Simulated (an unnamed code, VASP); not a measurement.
# TiS2: VASP beside the unnamed code, part 2 of 2

One calculation is typed for both programs; each brings its own data sets. How far apart do they land? The cell is taken from a series of runs on this material, whose earlier steps may have relaxed, scaled, displaced or heated it; both programs get it as it stands.

VASP 6.6.1 and the unnamed code.

So far: The starting structure; the unnamed code: zone-centre phonons, LDA.

### 3. VASP: zone-centre phonons, LDA

Level of this step: LDA, no spin polarisation; plane waves and PAW (Ti_sv, S) (VASP).

The same cell, functional (in two slightly different forms) and mesh now go to VASP, with its own data sets.

Lines of VASP's logs that name or quote its potential files are left out.

File INCAR:

```
SYSTEM = TiS2
PREC = Accurate
ENCUT = 500
EDIFF = 1E-08
NELM = 120
ISMEAR = 0
SIGMA = 0.01
LREAL = .FALSE.
ALGO = Normal
GGA = CA
NBANDS = 18
LASPH = .TRUE.
LORBIT = 11
LWAVE = .FALSE.
LCHARG = .FALSE.
ISIF = 2
LDIPOL = .TRUE.
IDIPOL = 3
DIPOL = 0.5 0.5 0.339
LVHAR = .TRUE.
IBRION = 8
GGA_COMPAT = .FALSE.
EFERMI = MIDGAP
NELMDL = -8
KPAR = 2
```

File POSCAR:

```
TiS2
1.0
    3.4861046551      0.0000000000      0.0000000000
   -1.7430523276      3.0190551916      0.0000000000
    0.0000000000      0.0000000000     29.5040000000
Ti S
1 2
Direct
    0.0000000000      0.0000000000      0.3389370933
    0.3333333333      0.6666666667      0.3844135640
    0.6666666667      0.3333333333      0.2934606226
```

File KPOINTS:

```
Automatic mesh
0
Gamma
15 15 1
0 0 0
```

The projector-augmented-wave data sets are Ti_sv and S (LDA family, release 64).

Launch:

```
> mpirun -np 2 vasp_std
```

Numbers of over 12 decimals in the logs are rounded to 6 here.

Log:

```text
[banner, memory and clock lines left out]
running    2 mpi-ranks, on    1 nodes
 distrk:  each k-point on    1 cores,    2 groups
 distr:  one band on    1 cores,    1 groups

 POSCAR found type information on POSCAR TiS
 POSCAR found :  2 types and       3 ions
 LDA part: xc-table for (Slater(with rela. corr.)+CA(PZ))
 , standard interpolation
 POSCAR, INCAR and KPOINTS ok, starting setup
 FFT: planning ... GRIDC
 FFT: planning ... GRID_SOFT
 FFT: planning ... GRID
 WAVECAR not read
 entering main loop
       N       E                     dE             d eps       ncg     rms          rms(c)
DAV:   1     0.171302973622E+03    0.17130E+03   -0.10405E+04  1188   0.965E+02
DAV:   2     0.173680554267E+01   -0.16957E+03   -0.16569E+03  1294   0.239E+02
DAV:   3    -0.244411083904E+02   -0.26178E+02   -0.26095E+02  1636   0.874E+01
DAV:   4    -0.255839839646E+02   -0.11429E+01   -0.11406E+01  1332   0.179E+01
DAV:   5    -0.256683074793E+02   -0.84324E-01   -0.84308E-01  1500   0.384E+00
DAV:   6    -0.256693305444E+02   -0.10231E-02   -0.10230E-02  1412   0.502E-01
DAV:   7    -0.256693656218E+02   -0.35077E-04   -0.35077E-04  1486   0.791E-02
DAV:   8    -0.256693659368E+02   -0.31497E-06   -0.31489E-06  1444   0.880E-03    0.142E+01
DAV:   9    -0.226972310342E+02    0.29721E+01   -0.29588E+01  1316   0.468E+01    0.109E+01
DAV:  10    -0.221788727638E+02    0.51836E+00   -0.18965E+01  1334   0.331E+01    0.611E+00
DAV:  11    -0.218282068638E+02    0.35067E+00   -0.46160E+00  1074   0.177E+01    0.325E+00
DAV:  12    -0.217147429490E+02    0.11346E+00   -0.57331E-01  1122   0.605E+00    0.943E-01
DAV:  13    -0.217089244306E+02    0.58185E-02   -0.28460E-02  1254   0.126E+00    0.588E-01
DAV:  14    -0.217132368096E+02   -0.43124E-02   -0.14999E-02  1356   0.803E-01    0.588E-01
[...]
DAV:  25    -0.217078738694E+02   -0.10445E-04   -0.66908E-07  1078   0.411E-03    0.143E-03
DAV:  26    -0.217078757503E+02   -0.18808E-05   -0.97283E-08  1268   0.237E-03    0.324E-04
DAV:  27    -0.217078776672E+02   -0.19169E-05   -0.39108E-08  1036   0.110E-03    0.554E-04
DAV:  28    -0.217078786836E+02   -0.10164E-05   -0.26021E-08  1030   0.568E-04    0.272E-04
DAV:  29    -0.217078789575E+02   -0.27393E-06   -0.16663E-09   902   0.211E-04    0.963E-05
DAV:  30    -0.217078790794E+02   -0.12188E-06   -0.16542E-09   788   0.296E-04    0.114E-04
DAV:  31    -0.217078791001E+02   -0.20733E-07    0.43289E-11   646   0.122E-04    0.606E-05
DAV:  32    -0.217078791068E+02   -0.66566E-08    0.21065E-10   590   0.497E-05
   1 F= -.21707879E+02 E0= -.21707879E+02  d E =-.179831-102
 Linear response reoptimize wavefunctions to high precision
DAV:   1    -0.217078791095E+02   -0.27117E-08    0.21323E-10   718   0.481E-05
DAV:   2    -0.217078791095E+02    0.20009E-10    0.26856E-10   646   0.176E-05
 Linear response DOF=           4
 Linear response progress:
  Degree of freedom:   1/  4
       N       E                     dE             d eps       ncg     rms          rms(c)
RMM:   1    -0.694368091066E+00   -0.69437E+00    0.15774E+01  2325   0.127E+02
RMM:   2    -0.673450616649E+00    0.20917E-01   -0.29045E-01  3933   0.439E+00    0.244E-01
RMM:   3    -0.670404021023E+00    0.30466E-02   -0.23221E-02  4646   0.984E-01    0.128E-01
[... 14 lines left out ...]
RMM:  18    -0.672201153605E+00   -0.25459E-06   -0.37389E-06  5814   0.143E-03    0.773E-05
RMM:  19    -0.672201181053E+00   -0.27448E-07   -0.33054E-06  5761   0.129E-03    0.755E-05
RMM:  20    -0.672201106058E+00    0.74995E-07   -0.26954E-06  5962   0.117E-03    0.798E-05
 first order change of Fermi-energy   0.13878E-02
 force on displaced ion       1 direction 1 :  -1.124   0.000   0.000
 Linear response progress:
  Degree of freedom:   2/  4
       N       E                     dE             d eps       ncg     rms          rms(c)
RMM:   1    -0.794238453177E+00   -0.79424E+00    0.17957E+01   976   0.127E+02
RMM:   2    -0.810683075442E+00   -0.16445E-01   -0.24920E-01  1670   0.371E+00    0.487E-01
RMM:   3    -0.789740256145E+00    0.20943E-01   -0.66537E-02  1884   0.132E+00    0.360E-01
RMM:   4    -0.784584398894E+00    0.51559E-02   -0.17478E-02  1846   0.579E-01    0.110E-01
RMM:   5    -0.784735512954E+00   -0.15111E-03   -0.29805E-03  2027   0.283E-01    0.718E-02
RMM:   6    -0.784938125796E+00   -0.20261E-03   -0.98602E-04  2224   0.119E-01    0.672E-02
RMM:   7    -0.785443160642E+00   -0.50503E-03   -0.18499E-04  2020   0.603E-02    0.226E-02
RMM:   8    -0.785927397737E+00   -0.48424E-03   -0.14040E-04  1967   0.485E-02    0.219E-02
RMM:   9    -0.785929280531E+00   -0.18828E-05   -0.56452E-05  2164   0.266E-02    0.160E-02
RMM:  10    -0.786050337974E+00   -0.12106E-03   -0.59957E-05  2038   0.257E-02    0.593E-03
RMM:  11    -0.786112548620E+00   -0.62211E-04   -0.28096E-05  2195   0.131E-02    0.412E-03
RMM:  12    -0.786243862194E+00   -0.13131E-03   -0.25190E-05  2053   0.129E-02    0.201E-03
RMM:  13    -0.786253588585E+00   -0.97264E-05   -0.18918E-05  2089   0.836E-03    0.143E-03
RMM:  14    -0.786271820686E+00   -0.18232E-04   -0.16051E-05  2148   0.659E-03    0.626E-04
[...]
RMM:  32    -0.786248152735E+00   -0.12495E-07   -0.41580E-06  2479   0.522E-04    0.596E-05
RMM:  33    -0.786248096507E+00    0.56228E-07   -0.33484E-06  2383   0.483E-04    0.766E-05
RMM:  34    -0.786248143568E+00   -0.47060E-07   -0.12694E-06  2152   0.434E-04    0.481E-05
RMM:  35    -0.786248259423E+00   -0.11586E-06   -0.12140E-06  2283   0.402E-04    0.501E-05
RMM:  36    -0.786248086616E+00    0.17281E-06   -0.16297E-06  2808   0.447E-04    0.235E-04
RMM:  37    -0.786248090585E+00   -0.39692E-08   -0.17223E-06  2467   0.341E-04    0.214E-04
RMM:  38    -0.786248151049E+00   -0.60464E-07   -0.13292E-06  2328   0.316E-04    0.192E-04
RMM:  39    -0.786248130546E+00    0.20503E-07   -0.11178E-06  2203   0.291E-04    0.208E-04
 first order change of Fermi-energy   0.16654E+00
 force on displaced ion       1 direction 3 :   0.000  -0.000 -32.047
 Linear response progress:
  Degree of freedom:   3/  4
       N       E                     dE             d eps       ncg     rms          rms(c)
RMM:   1    -0.116582508392E+00   -0.11658E+00   -0.17436E-01 10049   0.198E+00
RMM:   2    -0.988235059950E-01    0.17759E-01   -0.12122E-02  7904   0.647E-01    0.116E-01
RMM:   3    -0.993693118454E-01   -0.54581E-03   -0.13853E-03  8578   0.213E-01    0.528E-02
RMM:   4    -0.997907987517E-01   -0.42149E-03   -0.54572E-04  9708   0.100E-01    0.206E-02
RMM:   5    -0.999492209517E-01   -0.15842E-03   -0.11896E-04 10392   0.463E-02    0.986E-03
RMM:   6    -0.999177771882E-01    0.31444E-04   -0.27420E-05 10259   0.203E-02    0.395E-03
RMM:   7    -0.999324164052E-01   -0.14639E-04   -0.22007E-05 10259   0.103E-02    0.171E-03
RMM:   8    -0.999362878821E-01   -0.38715E-05    0.99641E-06 10343   0.558E-03    0.107E-03
RMM:   9    -0.999357265615E-01    0.56132E-06   -0.67874E-06 10766   0.305E-03    0.279E-04
RMM:  10    -0.999354935157E-01    0.23305E-06    0.12708E-06 10851   0.162E-03    0.129E-04
RMM:  11    -0.999353934690E-01    0.10005E-06   -0.34288E-06 10938   0.922E-04    0.114E-04
RMM:  12    -0.999351641425E-01    0.22933E-06    0.33751E-08 10956   0.535E-04    0.617E-05
RMM:  13    -0.999351910077E-01   -0.26865E-07   -0.11525E-06 10791   0.343E-04    0.177E-05
RMM:  14    -0.999352423802E-01   -0.51373E-07   -0.28372E-07 11141   0.229E-04    0.548E-06
RMM:  15    -0.999352808748E-01   -0.38495E-07   -0.24456E-07 10918   0.168E-04    0.223E-06
RMM:  16    -0.999352890273E-01   -0.81525E-08   -0.13550E-07 11174   0.132E-04    0.185E-06
RMM:  17    -0.999352965229E-01   -0.74957E-08   -0.33356E-07 10917   0.113E-04    0.163E-06
RMM:  18    -0.999353035135E-01   -0.69906E-08   -0.65176E-08 10993   0.102E-04    0.136E-06
 first order change of Fermi-energy   0.18366E+00
 force on displaced ion       2 direction 1 :  -3.821   0.001   0.001
 Linear response progress:
  Degree of freedom:   4/  4
       N       E                     dE             d eps       ncg     rms          rms(c)
RMM:   1    -0.183832160151E+00   -0.18383E+00   -0.31138E-01  2105   0.276E+00
RMM:   2    -0.139527500442E+00    0.44305E-01   -0.25502E-02  1973   0.776E-01    0.259E-01
RMM:   3    -0.137108158964E+00    0.24193E-02   -0.11305E-02  1997   0.456E-01    0.181E-01
RMM:   4    -0.136349584612E+00    0.75857E-03   -0.15436E-03  1839   0.269E-01    0.669E-02
RMM:   5    -0.136533700024E+00   -0.18412E-03   -0.55985E-04  1947   0.156E-01    0.655E-02
RMM:   6    -0.136626674696E+00   -0.92975E-04   -0.29149E-04  2085   0.995E-02    0.323E-02
RMM:   7    -0.136787888423E+00   -0.16121E-03   -0.10631E-04  2348   0.520E-02    0.123E-02
RMM:   8    -0.136870679481E+00   -0.82791E-04   -0.29919E-05  2367   0.249E-02    0.389E-03
RMM:   9    -0.136917855432E+00   -0.47176E-04   -0.20874E-05  2404   0.119E-02    0.233E-03
RMM:  10    -0.136957867000E+00   -0.40012E-04   -0.15115E-05  2281   0.639E-03    0.133E-03
RMM:  11    -0.136983993475E+00   -0.26126E-04   -0.13030E-05  2244   0.394E-03    0.485E-04
RMM:  12    -0.137007765318E+00   -0.23772E-04   -0.82781E-06  2213   0.278E-03    0.370E-04
RMM:  13    -0.137011805839E+00   -0.40405E-05   -0.78236E-06  2301   0.182E-03    0.222E-04
RMM:  14    -0.137012798063E+00   -0.99222E-06   -0.39935E-06  2390   0.101E-03    0.160E-04
[...]
RMM:  24    -0.137007296230E+00   -0.33490E-07    0.21042E-07  2330   0.645E-05    0.601E-07
RMM:  25    -0.137007324297E+00   -0.28067E-07   -0.43668E-08  2376   0.618E-05    0.132E-06
RMM:  26    -0.137007348965E+00   -0.24668E-07    0.45064E-07  2212   0.603E-05    0.940E-07
RMM:  27    -0.137007385249E+00   -0.36284E-07    0.64403E-09  2211   0.602E-05    0.376E-07
RMM:  28    -0.137007392438E+00   -0.71889E-08    0.55600E-07  1938   0.593E-05    0.487E-07
RMM:  29    -0.137007402112E+00   -0.96734E-08   -0.10718E-07  1955   0.594E-05    0.527E-07
RMM:  30    -0.137007402080E+00    0.31395E-10    0.16524E-07  1732   0.591E-05    0.115E-06
RMM:  31    -0.137007405189E+00   -0.31085E-08   -0.25164E-08  1697   0.591E-05    0.258E-07
 first order change of Fermi-energy  -0.26110E+00
 force on displaced ion       2 direction 3 :   0.000   0.000  -3.762
 Linear response finished
```

Parts of OUTCAR (step 3):

```text
ion  position               nearest neighbor table
   1  0.000  0.000  0.339-   3 2.42   2 2.42   3 2.42   2 2.42   3 2.42   2 2.42
   2  0.333  0.667  0.384-   1 2.42   1 2.42   1 2.42
   3  0.667  0.333  0.293-   1 2.42   1 2.42   1 2.42

  LATTYP: Found a hexagonal cell.
 ALAT       =     3.4861046551
 C/A-ratio  =     8.4633144782

 Subroutine GETGRP returns: Found 12 space group operations
 (whereof  6 operations were pure point group operations)

The static configuration has the point symmetry C_3v.
 The point group associated with its full space group is D_3d.

 Found     27 irreducible k-points:

   k-points           NKPTS =     27   k-points in BZ     NKDIM =     27   number of bands    NBANDS=     18

   dimension x,y,z NGX =    28 NGY =   28 NGZ =  216
   dimension x,y,z NGXF=    56 NGYF=   56 NGZF=  432

   ENCUT  =  500.0 eV  36.75 Ry    6.06 a.u.   6.36  6.36 53.79*2*pi/ulx,y,z

   NELECT =      24.0000    total number of electrons

 k-points in reciprocal lattice and weights: Automatic mesh
   0.00000000  0.00000000  0.00000000       0.004
   0.06666667  0.00000000  0.00000000       0.027
   0.13333333  0.00000000  0.00000000       0.027
   0.20000000  0.00000000  0.00000000       0.027
   0.26666667  0.00000000  0.00000000       0.027
   0.33333333  0.00000000  0.00000000       0.027
   0.40000000  0.00000000  0.00000000       0.027
   0.46666667 -0.00000000  0.00000000       0.027
   0.06666667  0.06666667  0.00000000       0.027
[...]
0.33333333  0.26666667  0.00000000       0.053
   0.33333333  0.33333333  0.00000000       0.009

 dipolmoment           0.000000      0.000000     -0.000000 electrons x Angstroem

 average (electrostatic) potential at core
       1 -85.7208       2 -95.4412       3 -95.4412

  Total       -2.6808167     -2.6808167      0.0050058      0.0000000      0.0000000      0.0000000
  in kB      -13.8320111    -13.8320111      0.0258282      0.0000000      0.0000000      0.0000000
  external PRESSURE =      -9.2127314 kB  Pullay stress =       0.0000000 kB

  energy-cutoff  :      500.00
  volume of cell :      310.52
      direct lattice vectors                 reciprocal lattice vectors
     3.486104655  0.000000000  0.000000000     0.286853121  0.165614727  0.000000000
    -1.743052328  3.019055192  0.000000000     0.000000000  0.331229453  0.000000000
     0.000000000  0.000000000 29.504000000     0.000000000  0.000000000  0.033893709

 POSITION                                       TOTAL-FORCE (eV/Angst)
 -----------------------------------------------------------------------------------
      0.00000      0.00000     10.00000        -0.000000      0.000000      0.000000
     -0.00000      2.01270     11.34174        -0.000000     -0.000000      0.012120
      1.74305      1.00635      8.65826         0.000000      0.000000     -0.012120
 -----------------------------------------------------------------------------------
    total drift:                               -0.000000      0.000000     -0.000024

 Eigenvectors and eigenvalues of the dynamical matrix
 ----------------------------------------------------

   1 f  =   13.307647 THz    83.614414 2PiTHz  443.895334 cm-1    55.035982 meV
             X         Y         Z           dx          dy          dz
      0.000000  0.000000 10.000000    -0.000000    0.000000    0.968969
     -0.000000  2.012703 11.341738    -0.000000    0.000000   -0.174785
      1.743052  1.006352  8.658262     0.000000   -0.000000   -0.174785

   2 f  =    9.376835 THz    58.916391 2PiTHz  312.777544 cm-1    38.779456 meV
             X         Y         Z           dx          dy          dz
      0.000000  0.000000 10.000000    -0.000000    0.000000   -0.000000
     -0.000000  2.012703 11.341738    -0.000000    0.000000   -0.707107
      1.743052  1.006352  8.658262     0.000000   -0.000000    0.707107

   3 f  =    7.368700 THz    46.298907 2PiTHz  245.793370 cm-1    30.474480 meV
             X         Y         Z           dx          dy          dz
      0.000000  0.000000 10.000000     0.000000    0.000000    0.000000
     -0.000000  2.012703 11.341738     0.338531   -0.620803   -0.000000
      1.743052  1.006352  8.658262    -0.338531    0.620803    0.000000

   4 f  =    7.368700 THz    46.298907 2PiTHz  245.793370 cm-1    30.474480 meV
             X         Y         Z           dx          dy          dz
      0.000000  0.000000 10.000000     0.000000    0.000000   -0.000000
     -0.000000  2.012703 11.341738    -0.620803   -0.338531    0.000000
      1.743052  1.006352  8.658262     0.620803    0.338531   -0.000000

   5 f  =    3.113024 THz    19.559708 2PiTHz  103.839311 cm-1    12.874428 meV
             X         Y         Z           dx          dy          dz
      0.000000  0.000000 10.000000     0.368358   -0.675518    0.000000
     -0.000000  2.012703 11.341738    -0.216229    0.396534   -0.000000
      1.743052  1.006352  8.658262    -0.216229    0.396534    0.000000

   6 f  =    3.113024 THz    19.559708 2PiTHz  103.839311 cm-1    12.874428 meV
             X         Y         Z           dx          dy          dz
      0.000000  0.000000 10.000000     0.675518    0.368358    0.000000
     -0.000000  2.012703 11.341738    -0.396534   -0.216229   -0.000000
      1.743052  1.006352  8.658262    -0.396534   -0.216229    0.000000

   7 f/i=    0.061448 THz     0.386087 2PiTHz    2.049675 cm-1     0.254127 meV
             X         Y         Z           dx          dy          dz
      0.000000  0.000000 10.000000    -0.566357   -0.295344    0.000000
     -0.000000  2.012703 11.341738    -0.482410   -0.251567   -0.000000
      1.743052  1.006352  8.658262    -0.482410   -0.251567    0.000000

   8 f/i=    0.061448 THz     0.386087 2PiTHz    2.049675 cm-1     0.254127 meV
             X         Y         Z           dx          dy          dz
      0.000000  0.000000 10.000000    -0.295344    0.566357    0.000000
     -0.000000  2.012703 11.341738    -0.251567    0.482410   -0.000000
      1.743052  1.006352  8.658262    -0.251567    0.482410    0.000000

   9 f/i=    6.640111 THz    41.721048 2PiTHz  221.490261 cm-1    27.461280 meV
             X         Y         Z           dx          dy          dz
      0.000000  0.000000 10.000000     0.000000   -0.000000    0.247183
     -0.000000  2.012703 11.341738    -0.000000    0.000000    0.685164
      1.743052  1.006352  8.658262     0.000000   -0.000000    0.685164

 ELASTIC MODULI CONTR FROM IONIC RELAXATION (kBar)
 Direction    XX          YY          ZZ          XY          YZ          ZX
 --------------------------------------------------------------------------------
 XX         -91.8647    -77.4020   -140.0825      0.0000     32.6066     -0.0000
 YY         -77.4020    -91.8647   -140.0825      0.0000    -32.6066      0.0000
 ZZ        -140.0825   -140.0825   -231.8602      0.0000      0.0000      0.0000
 XY           0.0000      0.0000      0.0000     -7.2314      0.0000     28.2341
 YZ          32.6066    -32.6066      0.0000      0.0000   -147.0251      0.0000
 ZX          -0.0000      0.0000      0.0000     28.2341      0.0000   -110.2370
 --------------------------------------------------------------------------------

 vacuum level on the upper side and lower side of the slab         2.092         2.092
```

This run has no spin polarisation, so a moment on Ti, if there is one, isn't seen. The gap is read on the k-mesh alone, so it is an upper bound where the band edges lie off the mesh. Energies printed during the response cycles are not total energies of the cell.

### 4. Differences

Known differences besides the potentials themselves: the two LDA forms differ slightly; fixed occupations in the unnamed code, narrow Gaussian smearing in VASP; the unnamed code cuts the interaction across the vacuum, VASP repeats the sheet with a dipole correction (LDIPOL); the cutoff is 420 eV in the unnamed code and 500 eV in VASP; VASP's log shows a relativistic correction to its local exchange, the unnamed code's none. Total energies have different zeros and are not compared.

Both answers:

```tsv
quantity	unnamed code	VASP	difference
frequency 1 of the sorted lists (cm⁻¹)	0.0	-221.5	+221.5
```

That frequency is where the two lists differ most. Here are all the zone-centre modes by rising frequency (cm⁻¹; imaginary ones negative). Three are rigid translations and should lie at zero:

```tsv
program	modes
unnamed code	0.0, 0.0, 0.0, 100.5, 100.5, 245.5, 245.5, 313.0, 343.9
VASP	-221.5, -2.0, -2.0, 103.8, 103.8, 245.8, 245.8, 312.8, 443.9
```

Not compared: the zone-centre modes one by one (VASP has an acoustic mode far from zero). Where the cell holds vacuum, a pressure given here is an average over it and none of the material.

### 5. Results

| Property | Result |
| --- | --- |
| difference in frequency 1 of the sorted lists (zone-centre phonons, LDA) | 221 cm⁻¹ |

The difference in frequency 1 of the sorted lists is 221 cm⁻¹ (zone-centre phonons, LDA). What causes the difference of the zone-centre phonons, LDA pair stays open here. Such differences can come from data sets, numerical settings and the points named under the comparisons, not from the functional's error against experiment.

### A fault in the set-up: the dipole correction in a response run

The input of VASP's phonon run in step 3 combines linear response (IBRION = 8) with the dipole correction (LDIPOL). VASP doesn't warn of that, but in this version the combination can spoil the modes that move atoms along the normal. The modes show it: a free slab can be moved in any direction at no cost, so three of them must be zero, yet only two lie within 10 cm⁻¹ of zero.

The rerun leaves the dipole correction out. Changes to INCAR:

```diff
-LDIPOL = .TRUE.
-IDIPOL = 3
-DIPOL = 0.5 0.5 0.339
-LVHAR = .TRUE.
-KPAR = 2
+KPAR = 8
```

KPAR shares the k points among the ranks. Before and after:

| run | LDIPOL |
| --- | --- |
| first run | on |
| rerun | off |
| finite displacements | on |

The modes in cm⁻¹, with imaginary ones negative and each column sorted, so that a row need not be the same vibration throughout:

| no. | first run | rerun | finite displacements | unnamed code, unchanged |
| --- | --- | --- | --- | --- |
| 1 | -221.5 | -1.7 | -1.5 | 0.0 |
| 2 | -2.0 | -1.7 | -1.5 | 0.0 |
| 3 | -2.0 | -0.1 | 0.0 | 0.0 |
| 4 | 103.8 | 103.4 | 104.6 | 100.5 |
| 5 | 103.8 | 103.4 | 104.6 | 100.5 |
| 6 | 245.8 | 245.8 | 245.7 | 245.5 |
| 7 | 245.8 | 245.8 | 245.7 | 245.5 |
| 8 | 312.8 | 312.6 | 312.8 | 313.0 |
| 9 | 443.9 | 344.0 | 344.7 | 343.9 |

Finite displacements (IBRION = 6) are an independent check, and do work with the dipole correction. Row by row, the rerun and that check differ by at most 1.3 cm⁻¹. Differences are taken before rounding. The first run was on 2 MPI ranks of Intel Xeon Platinum 8375C at 2.90GHz (Ice Lake), shared host. The new runs used another build of VASP 6.6.1, on 8 MPI ranks of AMD EPYC (Zen 3) in a virtual machine, shared host.

Row by row, the first run and the rerun differ most at no. 1 (-221.5 against -1.7 cm⁻¹) and no. 9 (443.9 against 344.0 cm⁻¹). Row by row, the rerun and the unnamed code differ by at most 3.0 cm⁻¹. These values supersede the first ones. Other numbers and conclusions above still rest on the first settings, and may be off too.

[Lines on the potential files, build, host, timing and source positions are cut from VASP's logs without a mark.]

[Logs are printed without paths, hosts, clocks, repeated set-up lines and the standing remarks that a program may print on its own settings, such as how far it seeks lower states.]

[Hosts, paths, dates, database ids (printed as entryN), source tags and the programs' standing remarks are cut or masked in the printed files.]

[VASP runs that did not converge can be left out without a line of their own.]
